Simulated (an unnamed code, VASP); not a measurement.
# WS2 in two plane-wave programs, part 2 of 2

Aim: how closely do two programs agree when they are given the same cell, functional and k mesh? The cell is taken from a series of runs on this material, whose earlier steps may have relaxed, scaled, displaced or heated it; both programs get it as it stands.

VASP 6.6.1 and the unnamed code.

So far: The starting structure; VASP: zone-centre phonons, PBEsol.

## 3. The unnamed code: zone-centre phonons, PBEsol

Level of this step: the unnamed code beside VASP: Kohn-Sham DFT, plane waves, PBEsol (unnamed code).

The unnamed code runs on its PAW soft_1 files.

The same cell, functional, mesh and smearing now go to the unnamed code, which takes its cutoff from its data sets.

The input, input.yaml:

```yaml
crystal:
  lattice:
    - [3.144341319, 0.0, 0.0]
    - [-1.5721706595, 2.6413870767, 0.0]
    - [0.0, 0.0, 29.504]
  atoms:
    - { symbol: W, position: [0.0, 0.0, 0.3389370933] }
    - { symbol: S, position: [0.3372248724, 0.6744497449, 0.3938011311] }
    - { symbol: S, position: [0.6627751276, 0.3255502551, 0.2840730555] }
  periodic: [true, true, false]
kpoints:
  mp_grid: { grid: [15, 15, 1] }
hamiltonian:
  xc: pbesol
  pseudopotentials: { kind: paw, paw: { folder: soft_1 }, xc_functional: pbe }
scf:
  occupations: { method: methfessel_paxton, width: 0.2 }
output:
  eigenvalues: true
phonons:
  method: dfpt
```

The run is started by

```
dft run input.yaml --threads 4 --pin off --max-ram 16384MiB --backend cpu --events-out ev --progress --plain --runs-dir out
```

Numbers of over 12 decimals in the logs are rounded to 6 here.

The program printed:

```text
Warning: crystal.symmetry: narrowed to the stabiliser of the run's FFT grids — unitary ops 4 → 2. A phonons.method: dfpt run fills in the rows of the dynamical matrix that it does not solve by its symmetry operations, which is exact only for operations that map its FFT grids onto themselves: filled in by any other, the frequencies could depend on the order in which like atoms are typed, or, by more than the grids' own error, on where the crystal sits among the grids' points. Excluded: 2 operations. The run can therefore solve more perturbations, solve them on more k-points, or both, and cost more. [rest of the remark cut]
Engine: dft, aarch64-unknown-linux-gnu
Pseudopotentials: kind: paw
Pseudopotential: W, paw, valence charge 14, recommended cutoff 420 eV (normal), soft_1/W.paw
Pseudopotential: S, paw, valence charge 6, recommended cutoff 420 eV (normal), soft_1/S.paw
Functional definition: PBEsol
  exchange = pbesol_x
  correlation = pbesol_c
Crystal: 3 atoms, lattice volume = 245.043 Å³
Basis set: ecut = 420 eV, 4759 PW (Γ), exchange–correlation on 48×48×400 points (8 copies of the dense FFT grid, shifted against one another)
Bands: 17, of which v1, the nominal top of the filled ones, is band 13 counted from 1 (12 counted from 0)
Symmetry: 4 space group operations
k-points: 64 of 225 (irreducible under 2 space group operations, time reversal used)
Non-local potential: W, projectors of the file, l = 0: 3, l = 1: 2, l = 2: 2, l = 3: 1
Non-local potential: S, projectors of the file, l = 0: 2, l = 1: 2, l = 2: 1
PAW form: soft (Blöchl's): semilocal exchange-correlation on the pseudo side does not see the compensation charge
PAW frozen core: W, regenerated for the run's functional, and the local potential with it (the file was generated under x = pbe(κ = 0.804, μ = 0.219515), c = pbe(β = 0.066725))
PAW frozen core: S, regenerated for the run's functional, and the local potential with it (the file was generated under x = pbe(κ = 0.804, μ = 0.219515), c = pbe(β = 0.066725))
PAW one-centre angular grid: W, 590 points (default); XC on 64 Gauss nodes
PAW one-centre angular grid: S, 110 points (default); XC on 64 Gauss nodes
Initial density: superposition of atomic densities (neutral atoms: chi_scale 0, normalization atom)
Initial wavefunctions: pseudopotential atomic-orbital guess
Functional: x = pbesol(κ = 0.804, μ = 0.123457), c = pbesol(β = 0.046)
SCF iter   1: F=—  HF=-12029.547209 eV  |F-HF|=—  |Δ(HF+E_count)|=         —  Δρ=2.00e-2  dr2=1.19e0  ethr=3.10e-3  ⟨swp⟩=16.3  Hψ=12240  notcnv=0
preconditioner: auto → LDOS  [metal: Δε(μ)=0.004 eV  Ē_g=8.965 eV  σ=0.200 eV  W_gap=0.02  n_scr=16 (ndim 8)  ℏωp=10.1 eV  f_vac=0.753  D(μ)=1.41/eV (n_scr^D=8)  β→1.0]
SCF iter   2: F=—  HF=-12029.302496 eV  |F-HF|=—  |Δ(HF+E_count)|=   2.45e-1  S|Δr|=    0.00e0  Δρ=1.13e-2  dr2=5.98e-1  ethr=3.10e-3  ⟨swp⟩=4.9  Hψ=3997  notcnv=0
SCF iter   3: F=—  HF=-12029.129912 eV  |F-HF|=—  |Δ(HF+E_count)|=   1.73e-1  S|Δr|=    0.00e0  Δρ=1.85e-3  dr2=1.26e-2  ethr=2.30e-3  ⟨swp⟩=3.3  Hψ=2662  notcnv=0
SCF iter   4: F=—  HF=-12029.130423 eV  |F-HF|=—  |Δ(HF+E_count)|=   5.11e-4  S|Δr|=    0.00e0  Δρ=7.99e-4  dr2=1.89e-3  ethr=4.85e-5  ⟨swp⟩=3.2  Hψ=2617  notcnv=0
SCF iter   5: F=—  HF=-12029.129959 eV  |F-HF|=—  |Δ(HF+E_count)|=   4.63e-4  S|Δr|=    0.00e0  Δρ=2.17e-4  dr2=5.36e-5  ethr=7.26e-6  ⟨swp⟩=3.7  Hψ=2493  notcnv=0
SCF iter   6: F=—  HF=-12029.129991 eV  |F-HF|=—  |Δ(HF+E_count)|=   3.20e-5  S|Δr|=    0.00e0  Δρ=4.02e-5  dr2=3.74e-6  ethr=2.06e-7  ⟨swp⟩=3.5  Hψ=2638  notcnv=0
SCF iter   7: F=—  HF=-12029.129994 eV  |F-HF|=—  |Δ(HF+E_count)|=   3.16e-6  S|Δr|=    0.00e0  Δρ=1.26e-5  dr2=3.02e-7  ethr=1.44e-8  ⟨swp⟩=3.9  Hψ=2638  notcnv=0
SCF iter   8: F=—  HF=-12029.129877 eV  |F-HF|=—  |Δ(HF+E_count)|=   1.17e-4  S|Δr|=    0.00e0  Δρ=2.19e-6  dr2=1.30e-8  ethr=1.16e-9  ⟨swp⟩=3.5  Hψ=2565  notcnv=0
SCF iter   9: F=—  HF=-12029.129877 eV  |F-HF|=—  |Δ(HF+E_count)|=   1.98e-8  S|Δr|=    0.00e0  Δρ=9.18e-7  dr2=1.53e-9  ethr=4.99e-11  ⟨swp⟩=3.6  Hψ=2667  notcnv=0
SCF iter  10: F=—  HF=-12029.129877 eV  |F-HF|=—  |Δ(HF+E_count)|=  9.04e-10  S|Δr|=    0.00e0  Δρ=1.80e-7  dr2=6.71e-11  ethr=5.87e-12  ⟨swp⟩=3.8  Hψ=2711  notcnv=0
SCF iter  11: F=-12029.129877 eV  HF=-12029.129877 eV  |F-HF|=1.09e-11  |Δ(HF+E_count)|=  1.55e-10  S|Δr|=    0.00e0  Δρ=1.86e-8  dr2=1.03e-12  ethr=1.00e-12  ⟨swp⟩=16.3  Hψ=10665  notcnv=0
SCF 1 converged in 11 iterations: F = -12029.129877 eV  dr2 = 1.03e-12
  greatest PAW one-centre occupation: 0.999 electrons in one spin orbital (limit 2), on the W atom at site 0 (counted from 0), in its partial waves of l = 0
DFPT response loops at Γ: preconditioner auto → none (partly filled bands, converged f_vac=0.758); β = 0.50; Broyden in place of MSR1
SCF converged after 11 iterations
Stability not checked: this state was not tested for a lower state beside it, because cold or Methfessel-Paxton smearing, or corrected tetrahedra, fill the levels in a way that the test cannot read (fill_not_monotonic; see scf.lower_state_search)
Free energy (F): -12029.129877 eV
Harris-Foulkes:  -12029.129877 eV  (|F-HF|=1.09e-11)
Internal energy: -12029.129022 eV  (E = F + TS)
E sigma→0 (E₀):  -12029.129663 eV
Entropy (-TS):   -0.000855 eV (-0.285 meV/atom)
Fermi energy:    -4.885852 eV
Step filling:    the computed levels leave a gap of 0.0061 eV = 0.0 smearing widths at the electron count; against every level under it full and every level over it empty, smearing changes F+E_penalty+E_count by -1.828 meV and its σ→0 estimate by -1.614 meV
--- Per-component energies (eV) ---
  E_band       = -623.842948
  E_kinetic    = 635.456252
  E_local      = -45044.313142  (includes V_loc(G=0)·N_el)
  E_nonlocal   = 46.996629
  E_hartree    = 22159.419158
  E_xc         = -442.595101
  E_vxc        = -397.167194  (∫ρ·V_xc dr)
  E_paw        = -9635.782926  (= ΣΔE_a)
  E_vpaw       = -183.654009  (= ΣTr[D̂ρ^β])
  E_aug_tail   = 0.000154  (compensation charges beyond the density's cutoff)
  E_ewald      = 20251.344197
  E_core_change = 0.345757  (= ΣΔE_core)
  E_smearing   = -0.000855  (= −TS)
  E_closure    = 0.000000  (closes the sum)
  Σ components = -12029.129877   (vs F -12029.129877, Δ=0.00e0)
--- Band table (eV; the first three rows and the last of 64) ---
  k-point 0: bands = [... 9 lower, -8.4422, -6.2488, -5.7679, -5.3874, -5.1523, -4.9066, -1.3924, -1.2911]
  k-point 1: bands = [... 9 lower, -7.9932, -6.3658, -6.1606, -5.8182, -4.7869, -4.7585, -1.5564, -1.4250]
  k-point 2: bands = [... 9 lower, -7.7581, -7.1498, -6.6745, -6.0440, -4.6620, -4.3440, -2.0116, -1.4575]
  k-point 63: bands = [... 9 lower, -9.5977, -9.2638, -8.1243, -5.2481, -4.5800, -2.5037, -2.4002, -0.2685]
--- Phonons (Γ-DFPT): 9 representative perturbations + reference, on 64 of 225 k-points (Σ response iterations 42) ---
  ASR residual: 3.663e-5 → 0.000e0 eV/Å²; symmetrization residual: 1.429e-5 eV/Å²
  The last average, over the group as it would stand without the narrowing to the FFT grids, took up to 5.899e-7 eV/Å² of the zone centre's force constants
  ASR residual per site (eV/Å²): 3.66e-5 1.32e-5 5.30e-6
  Γ frequencies (cm⁻¹): 0.00 0.00 0.00 226.98 249.53 273.53 276.23 374.69 386.15
  non-analytic LO–TO correction: not included (Born effective charges unavailable; polar crystals: no LO–TO splitting at Γ)
```

It took 84 s on 4 threads of Arm Neoverse V1, shared host; peak memory 1.2 GiB.

## 4. Comparison

Known differences besides the potentials themselves: the unnamed code cuts the interaction across the vacuum, VASP repeats the sheet with a dipole correction (LDIPOL); the data sets hold 26 valence electrons in the unnamed code (on its PAW soft_1 files) and 18 in VASP; the cutoff is 420 eV in the unnamed code and 600 eV in VASP; the unnamed code makes its cores anew for this functional, VASP keeps those of its PBE data sets. Total energies have different zeros and are not compared.

Compared:

```csv
quantity,unnamed code,VASP,difference
frequency 9 of the sorted lists (cm⁻¹),386.1,424.7,-38.6
```

That frequency is where the two lists differ most. Here are all the zone-centre modes by rising frequency (cm⁻¹; imaginary ones negative). Three are rigid translations and should lie at zero:

```csv
program,modes
unnamed code,"0.0, 0.0, 0.0, 227.0, 249.5, 273.5, 276.2, 374.7, 386.1"
VASP,"-36.5, -0.4, 0.0, 236.4, 252.0, 275.2, 278.5, 380.5, 424.7"
```

Not compared: the zone-centre modes one by one (VASP has an acoustic mode far from zero). Where the cell holds vacuum, a pressure given here is an average over it and none of the material.

## 5. Summary of results

```yaml
difference_in_frequency_9_of_the_sorted_lists_zone_centre_phonons_pbesol: -39 cm⁻¹
```

What this shows: The difference in frequency 9 of the sorted lists is -39 cm⁻¹ (zone-centre phonons, PBEsol). The data sets hold unlike numbers of valence electrons (26 in the unnamed code and 18 in VASP), so part of the differences may come from the potentials. What causes the difference of the zone-centre phonons, PBEsol pair stays open here. 1 further pair of this series is not shown here. How closely two codes agree says nothing of how well the functional describes the real material.

## Rerun: the dipole correction in a response run

The run discussed here is shown in an earlier part, not in this one.

The input of VASP's phonon run of WS2 at PBEsol with ENCUT = 600 combines linear response (IBRION = 8) with the dipole correction (LDIPOL). VASP doesn't warn of that, but in this version the combination can spoil the modes that move atoms along the normal. The modes show it: a free slab can be moved in any direction at no cost, so three of them must be zero, yet only two lie within 10 cm⁻¹ of zero.

The rerun leaves the dipole correction out. Changes to INCAR:

```diff
-LDIPOL = .TRUE.
-IDIPOL = 3
-DIPOL = 0.5 0.5 0.339
-LVHAR = .TRUE.
-KPAR = 2
+KPAR = 8
```

KPAR shares the k points among the ranks. The runs of the test:

| run | LDIPOL |
| --- | --- |
| first run | on |
| rerun | off |
| finite displacements | on |

The modes in cm⁻¹, with imaginary ones negative and each column sorted, so that a row need not be the same vibration throughout:

| no. | first run | rerun | finite displacements | unnamed code, unchanged |
| --- | --- | --- | --- | --- |
| 1 | -36.5 | -0.4 | -0.2 | 0.0 |
| 2 | -0.4 | -0.1 | 0.0 | 0.0 |
| 3 | 0.0 | 0.0 | 0.0 | 0.0 |
| 4 | 236.4 | 236.4 | 230.7 | 227.0 |
| 5 | 252.0 | 251.9 | 251.8 | 249.5 |
| 6 | 275.2 | 275.2 | 275.6 | 273.5 |
| 7 | 278.5 | 278.5 | 278.5 | 276.2 |
| 8 | 380.5 | 380.0 | 380.1 | 374.7 |
| 9 | 424.7 | 387.7 | 387.5 | 386.1 |

Finite displacements (IBRION = 6) are an independent check, and do work with the dipole correction. Row by row, the rerun and that check differ most at no. 4 (236.4 against 230.7 cm⁻¹). Where the two methods differ, the frequency stays in doubt. The first run was on 2 MPI ranks of Intel Xeon Platinum 8488C (Sapphire Rapids), shared host. The new runs used another build of VASP 6.6.1, on 8 MPI ranks of AMD EPYC (Zen 3) in a virtual machine, shared host.

Row by row, the first run and the rerun differ most at no. 1 (-36.5 against -0.4 cm⁻¹) and no. 9 (424.7 against 387.7 cm⁻¹). Row by row, the rerun and the unnamed code differ most at no. 4 (236.4 against 227.0 cm⁻¹). The new values replace the first ones. The other numbers above are still those of the first settings.

[Lines on the potential files, build, host, timing and source positions are cut from VASP's logs without a mark.]

[Logs are printed without paths, hosts, clocks, repeated set-up lines and the standing remarks that a program may print on its own settings, such as how far it seeks lower states.]

[Hosts, paths, dates, database ids (printed as entryN), source tags and the programs' standing remarks are cut or masked in the printed files.]

[VASP runs that did not converge can be left out without a line of their own.]
